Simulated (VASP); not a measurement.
# Ir in VASP: further runs

Runs on Ir. Level: PBE. Tasks: relaxation of the atoms, single point.

Everything below comes from runs of VASP 6.6.1. Logs are shortened: lines on timing, memory, paths and dates and some standing lists are left out, and cuts for length are marked.

## Step 1: The cell of the first run

The cell holds a slab with vacuum, 5 atoms: a = 2.737 Å, b = 2.737 Å, c = 23.939 Å, α = 90.00°, β = 90.00°, γ = 120.00°.

## Step 2: Relaxation of the atoms, PBE

File INCAR:

```
ALGO     = Normal         # electronic algorithm
DIPOL    = 0.5 0.5 0.500
EDIFF    = 1E-7           # SCF threshold, eV
EDIFFG   = -0.02          # ionic threshold
ENCUT    = 520            # plane-wave cutoff, eV
GGA      = PE             # functional
IBRION   = 2              # ionic algorithm
IDIPOL   = 3            
ISIF     = 2              # what is computed and relaxed
ISMEAR   = 0              # smearing method
LASPH    = T              # aspherical terms in the spheres
LCHARG   = F              # write CHGCAR
LDIPOL   = T            
LREAL    = F              # projectors in reciprocal space
LWAVE    = F              # write WAVECAR
NELM     = 80             # most SCF steps
NSW      = 80             # ionic steps
PREC     = Accurate       # precision mode
SIGMA    = 0.1            # smearing width, eV
```

File KPOINTS:

```
k-points
0
Gamma
  15 15 1
```

File POSCAR:

```
Ir
1.0
    2.7369678024      0.0000000000      0.0000000000
   -1.3684839012      2.3702836462      0.0000000000
    0.0000000000      0.0000000000     23.9388994111
Ir
5
Direct
    0.6666666667      0.3333333333      0.3132976112
    0.3333333333      0.6666666667      0.4066488056
    0.0000000000      0.0000000000      0.5000000000
    0.6666666667      0.3333333333      0.5933511944
    0.3333333333      0.6666666667      0.6867023888
```

Potentials or basis: VASP PAW PBE potentials, release 64 (Ir).

Run with:

```console
$ cat potpaw_PBE.64/Ir/POTCAR > POTCAR
$ mpirun -np 1 vasp_std > vasp.out
```

OUTCAR:

```text
EDIFF = 1E-7
   EDIFFG = -0.02
   ENCUT = 520
   GGA = PE
   IBRION = 2
   ISIF = 2
   ISMEAR = 0
   LASPH = T
   LREAL = F
   NELM = 80
   NSW = 80
   PREC = Accurate

 ion  position               nearest neighbor table
   1  0.667  0.333  0.313-   2 2.74   2 2.74   2 2.74
   2  0.333  0.667  0.407-   1 2.74   3 2.74   1 2.74   3 2.74   3 2.74   1 2.74
   3  0.000  0.000  0.500-   2 2.74   4 2.74   2 2.74   4 2.74   4 2.74   2 2.74
   4  0.667  0.333  0.593-   5 2.74   3 2.74   5 2.74   3 2.74   3 2.74   5 2.74
   5  0.333  0.667  0.687-   4 2.74   4 2.74   4 2.74

  LATTYP: Found a hexagonal cell.
 ALAT       =     2.7369678024
 C/A-ratio  =     8.7465038464

  Lattice vectors:

 A1 = (   2.7369678024,   0.0000000000,   0.0000000000)
 A2 = (  -1.3684839012,   2.3702836462,   0.0000000000)
 A3 = (   0.0000000000,   0.0000000000,  23.9388994111)

Analysis of symmetry for initial positions (statically):
=====================================================================
 Subroutine PRICEL returns:
 Original cell was already a primitive cell.

 Routine SETGRP: Setting up the symmetry group for a
 hexagonal supercell.

 Subroutine GETGRP returns: Found 12 space group operations
 (whereof 12 operations were pure point group operations)
 out of a pool of 24 trial point group operations.

The static configuration has the point symmetry D_3d.

Analysis of symmetry for dynamics (positions and initial velocities):
=====================================================================
 Subroutine PRICEL returns:
 Original cell was already a primitive cell.

 Routine SETGRP: Setting up the symmetry group for a
 hexagonal supercell.

 Subroutine GETGRP returns: Found 12 space group operations
 (whereof 12 operations were pure point group operations)
 out of a pool of 24 trial point group operations.

The dynamic configuration has the point symmetry D_3d.

 Subroutine INISYM returns: Found 12 space group operations
 (whereof 12 operations are pure point group operations),
 and found     1 'primitive' translations

----------------------------------------------------------------------------------------

                                     Primitive cell

  volume of cell :     155.3010

  direct lattice vectors                    reciprocal lattice vectors
     2.736967802  0.000000000  0.000000000     0.365367835  0.210945218  0.000000000
    -1.368483901  2.370283646  0.000000000     0.000000000  0.421890436  0.000000000
     0.000000000  0.000000000 23.938899411     0.000000000  0.000000000  0.041773015

  length of vectors
     2.736967802  2.736967802 23.938899411     0.421890436  0.421890436  0.041773015

  position of ions in fractional coordinates (direct lattice)
     0.666666667  0.333333333  0.313297611
     0.333333333  0.666666667  0.406648806
     0.000000000  0.000000000  0.500000000
     0.666666667  0.333333333  0.593351194
     0.333333333  0.666666667  0.686702389

  ion indices of the primitive-cell ions
   primitive index   ion index
                 1           1
                 2           2
                 3           3
                 4           4
                 5           5

----------------------------------------------------------------------------------------

 KPOINTS: k-points

Automatic generation of k-mesh.
 Grid dimensions read from file:
 generate k-points for:   15   15    1

 Generating k-lattice:

  Cartesian coordinates                     Fractional coordinates (reciprocal lattice)
     0.024357856  0.014063015  0.000000000     0.066666667  0.000000000  0.000000000
     0.000000000  0.028126029  0.000000000     0.000000000  0.066666667  0.000000000
     0.000000000  0.000000000  0.041773015     0.000000000  0.000000000  1.000000000

  Length of vectors
     0.028126029  0.028126029  0.041773015

  Shift w.r.t. Gamma in fractional coordinates (k-lattice)
     0.000000000  0.000000000  0.000000000

 Subroutine IBZKPT returns following result:
 ===========================================

 Found     27 irreducible k-points:

 Following reciprocal coordinates:
            Coordinates               Weight
  0.000000  0.000000  0.000000      1.000000
  0.066667  0.000000  0.000000      6.000000
  0.133333  0.000000  0.000000      6.000000
  0.200000  0.000000  0.000000      6.000000
  0.266667  0.000000  0.000000      6.000000
  0.333333  0.000000  0.000000      6.000000
[... 16 lines left out ...]
  0.333333  0.200000  0.000000     12.000000
  0.400000  0.200000  0.000000      6.000000
 [... further k-points ...]
   k-points           NKPTS =     27   k-points in BZ     NKDIM =     27   number of bands    NBANDS=     27
   number of dos      NEDOS =    301   number of ions     NIONS =      5
   total plane-waves  NPLWV =  72000
   dimension x,y,z NGX =    20 NGY =   20 NGZ =  180
   dimension x,y,z NGXF=    40 NGYF=   40 NGZF=  360
   ions per type =               5
   NGX,Y,Z   is equivalent  to a cutoff of  12.15, 12.15, 12.50 a.u.
   NGXF,Y,Z  is equivalent  to a cutoff of  24.30, 24.30, 25.00 a.u.
 SYSTEM =  unknown system
   PREC   = accura    normal or accurate (medium, high low for compatibility)
   ISTART =      0    job   : 0-new  1-cont  2-samecut
   ICHARG =      2    charge: 1-file 2-atom 10-const
   ISPIN  =      1    spin polarized calculation?
   LNONCOLLINEAR =      F non collinear calculations
   LSORBIT =      F    spin-orbit coupling
   LASPH  =      T    aspherical Exc in radial PAW
   ENCUT  =  520.0 eV  38.22 Ry    6.18 a.u.   5.09  5.09 44.51*2*pi/ulx,y,z
   NELM   =     80;   NELMIN=  2; NELMDL= -5     # of ELM steps
   EDIFF  = 0.1E-06   stopping-criterion for ELM
   LREAL  =      F    real-space projection
   EDIFFG = -.2E-01   stopping-criterion for IOM
   NSW    =     80    number of steps for IOM
   IBRION =      2    ionic relax: 0-MD 1-quasi-New 2-CG
   NFREE  =      1    steps in history (QN), initial steepest desc. (CG)
   ISIF   =      2    stress and relaxation
   ISYM   =      2    0-nonsym 1-usesym 2-fastsym
   POTIM  = 0.5000    time-step for ionic-motion
   TEBEG  =    0.0;   TEEND  =   0.0 temperature during run
   PSTRESS=    0.0 pullay stress
   NELECT =      45.0000    total number of electrons
   NUPDOWN=      -1.0000    fix difference up-down
   EMIN   =  10.00;   EMAX   =-10.00  energy-range for DOS
   EFERMI =   0.00;   METHOD = LEGACY
   ISMEAR =     0;   SIGMA  =   0.10  broadening in eV -4-tet -1-fermi 0-gaus
   EFERMI_NEDOS =   21; number of points for ismear=-14 and -15
   IALGO  =     38    algorithm
   IMIX   =      4    mixing-type and parameters
     AMIX     =   0.40;   BMIX     =  1.00
     AMIX_MAG =   1.60;   BMIX_MAG =  1.00
  volume/ion in A,a.u.               =      31.06       209.60
  Fermi-wavevector in a.u.,A,eV,Ry     =   1.083314  2.047166 15.967373  1.173569
  Thomas-Fermi vector in A             =   2.219377
   LORBIT       =      0    0 simple, 1 ext, 2 COOP (PROOUT), +10 PAW based schemes
   GGA     = PE    functional components
   LHFCALC =     F    Hartree Fock is set to
   AEXX    =    0.0000 exact exchange contribution
   IVDW    =     0    specifies the selected vdW correction
   LEPSILON=     F    determine dielectric tensor
   LRPA    =     F    only Hartree local field effects (RPA)
 conjugate gradient relaxation of ions
 non-spin polarized calculation
 Gauss-broadening in eV      SIGMA  =   0.10
  energy-cutoff  :      520.00
  volume of cell :      155.30
 maximum number of plane-waves:      4221
   NGX = 11   NGY = 11   NGZ = 89

--------------------------------------- Ionic step        1  -------------------------------------------

 number of electron      45.0000001 magnetization

 Free energy of the ion-electron system (eV)
  ---------------------------------------------------
  ext. energy  EPLUGINS =         0.00000000
  ---------------------------------------------------
  free energy    TOTEN  =       -42.40538151 eV

  energy without entropy =      -42.37819616  energy(sigma->0) =      -42.39178884

------------------------ aborting loop because EDIFF is reached ----------------------------------------

  FORCE on cell =-STRESS in cart. coord.  units (eV):
  Direction    XX          YY          ZZ          XY          YZ          ZX
  --------------------------------------------------------------------------------------
  -------------------------------------------------------------------------------------
  Total       -4.3901208     -4.3901208     -2.5496370      0.0000000      0.0000000     -0.0000000
  in kB      -45.2910996    -45.2910996    -26.3035733      0.0000000      0.0000000     -0.0000000
  external PRESSURE =     -38.9619242 kB  Pullay stress =       0.0000000 kB
[... 143 lines left out ...]
--------------------------------------- Ionic step        5  -------------------------------------------

 number of electron      44.9999999 magnetization

 dipolmoment           0.000000      0.000000      0.000000 electrons x Angstroem

------------------------ aborting loop because EDIFF is reached ----------------------------------------

  FORCE on cell =-STRESS in cart. coord.  units (eV):
  Direction    XX          YY          ZZ          XY          YZ          ZX
  --------------------------------------------------------------------------------------
  -------------------------------------------------------------------------------------
  Total       -3.6586289     -3.6586289     -0.3766349      0.0000000      0.0000000      0.0000000
  in kB      -37.7445936    -37.7445936     -3.8855897      0.0000000      0.0000000      0.0000000
  external PRESSURE =     -26.4582589 kB  Pullay stress =       0.0000000 kB
[... 26 lines left out ...]
--------------------------------------- Ionic step        6  -------------------------------------------

 number of electron      44.9999999 magnetization

 dipolmoment           0.000000      0.000000     -0.000000 electrons x Angstroem

 Free energy of the ion-electron system (eV)
  ---------------------------------------------------
  ext. energy  EPLUGINS =         0.00000000
  ---------------------------------------------------
  free energy    TOTEN  =       -42.42743877 eV

  energy without entropy =      -42.40415631  energy(sigma->0) =      -42.41579754

 E-fermi :   1.6747     XC(G=0):  -7.2469

 val. band max:        1.6145048380   @ k =   0.2667   0.0667   0.0000
 cond. band min:       1.6774694015   @ k =   0.2667   0.0000   0.0000
 fundamental gap:      0.0629645635
 Fermi energy:         1.6746776968

 k-point     1 :       0.0000    0.0000    0.0000
  band No.  band energies     occupation
      1      -8.8191      2.00000
      2      -7.8187      2.00000
      3      -6.5613      2.00000
      4      -5.9700      2.00000
      5      -5.9060      2.00000
      6      -2.3072      2.00000
[... 709 lines left out ...]
     26       5.9498      0.00000
     27       6.2527      0.00000

 [... further k-points ...]

------------------------ aborting loop because EDIFF is reached ----------------------------------------

 vacuum level on the upper side and lower side of the slab       (xc-potential included)        -0.080        -0.080

  FORCE on cell =-STRESS in cart. coord.  units (eV):
  Direction    XX          YY          ZZ          XY          YZ          ZX
  --------------------------------------------------------------------------------------
  -------------------------------------------------------------------------------------
  Total       -3.5642695     -3.5642695     -0.0154187      0.0000000      0.0000000     -0.0000000
  in kB      -36.7711262    -36.7711262     -0.1590686      0.0000000      0.0000000     -0.0000000
  external PRESSURE =     -24.5671070 kB  Pullay stress =       0.0000000 kB
[... 20 lines left out ...]
  FREE ENERGIE OF THE ION-ELECTRON SYSTEM (eV)
  ---------------------------------------------------
  free  energy   TOTEN  =       -42.4274387737 eV

  energy  without entropy=      -42.4041563133  energy(sigma->0) =      -42.41579754

 reached required accuracy - stopping structural energy minimisation

 vacuum level on the upper side and lower side of the slab         7.129         7.129
```

Wall time 8.1 min (1 thread of Intel Xeon Platinum 8488C (Sapphire Rapids), shared host); peak memory 0.3 GiB.

Results:

* Free energy: -42.4274 eV
* Energy gained by relaxing: 4.4 meV/atom
* Ionic steps: 6
* Largest force after relaxing: 0.008 eV/Å

Forces in eV/Å, atoms in the order of the input:
```
Ir   0.000  0.000 -0.007
Ir   0.000  0.000  0.008
Ir   0.000  0.000  0.000
Ir   0.000  0.000 -0.008
Ir   0.000  0.000  0.007
```

Step by step:
```
step  energy change (eV)  largest force (eV/Å)  pressure (GPa)
   1              0.0000                0.4515           -3.90
   2             -0.0163                0.1245           -3.29
   3             -0.0163                0.1355           -3.28
   4             -0.0188                0.1052           -3.08
   5             -0.0218                0.0383           -2.65
   6             -0.0221                0.0079           -2.46
```

Final structure:
```
Ir
1.0
     2.73697    0.00000    0.00000
    -1.36848    2.37028    0.00000
     0.00000    0.00000   23.93890
Ir
5
Direct
  0.66667 0.33333 0.31540
  0.33333 0.66667 0.40680
  0.00000 0.00000 0.50000
  0.66667 0.33333 0.59320
  0.33333 0.66667 0.68460
```

Levels at points of the mesh, in eV from the Fermi level:
```csv
k point,band 19,band 20,band 21,band 22,band 23,band 24,band 25,band 26
"(0.00, 0.00, 0.00)",-2.55,-1.16,-1.16,-1.08,-1.08,-0.52,-0.52,-0.38
```

Caveat: the highest band isn't always empty, so the run may have too few bands; spin-orbit coupling is left out, which moves the levels of the heavy elements.

(Part 1 of 2 ends here.)

Refining the calculation:

There is a warning in the output of one of the VASP runs behind these results (Ir, PBE, 15×15×1 mesh):

```
Your highest band is occupied at some k-points! Unless you are
performing a calculation for an insulator or semiconductor, without
unoccupied bands, you have included TOO FEW BANDS!! Please increase
the parameter NBANDS in file INCAR to ensure that the highest band
is unoccupied at all k-points. It is always recommended to include
a few unoccupied bands to accelerate the convergence of
molecular-dynamics runs (even for insulators or semiconductors),
since the presence of unoccupied bands improves wavefunction
prediction and helps to suppress 'band-crossings'.
```

With 27 bands the highest one wasn't always empty. A run without an empty band can't tell whether further states should be occupied, and if they should, its results are off.

The run was repeated with this line in the INCAR, and nothing else changed:

```
NBANDS = 38
```

The warning no longer appears.

|  | first run | second run |
| --- | --- | --- |
| energy per atom, σ → 0 (eV) | -8.4832 | -8.4832 |
| pressure (GPa) | -2.46 | -2.46 |

Here the values hardly move, which could only be known by checking.

Both runs used VASP 6.6.1, the later one in a build with local bug fixes. The second took 12 min on one core of an Intel Xeon Platinum 8375C, on a shared host.
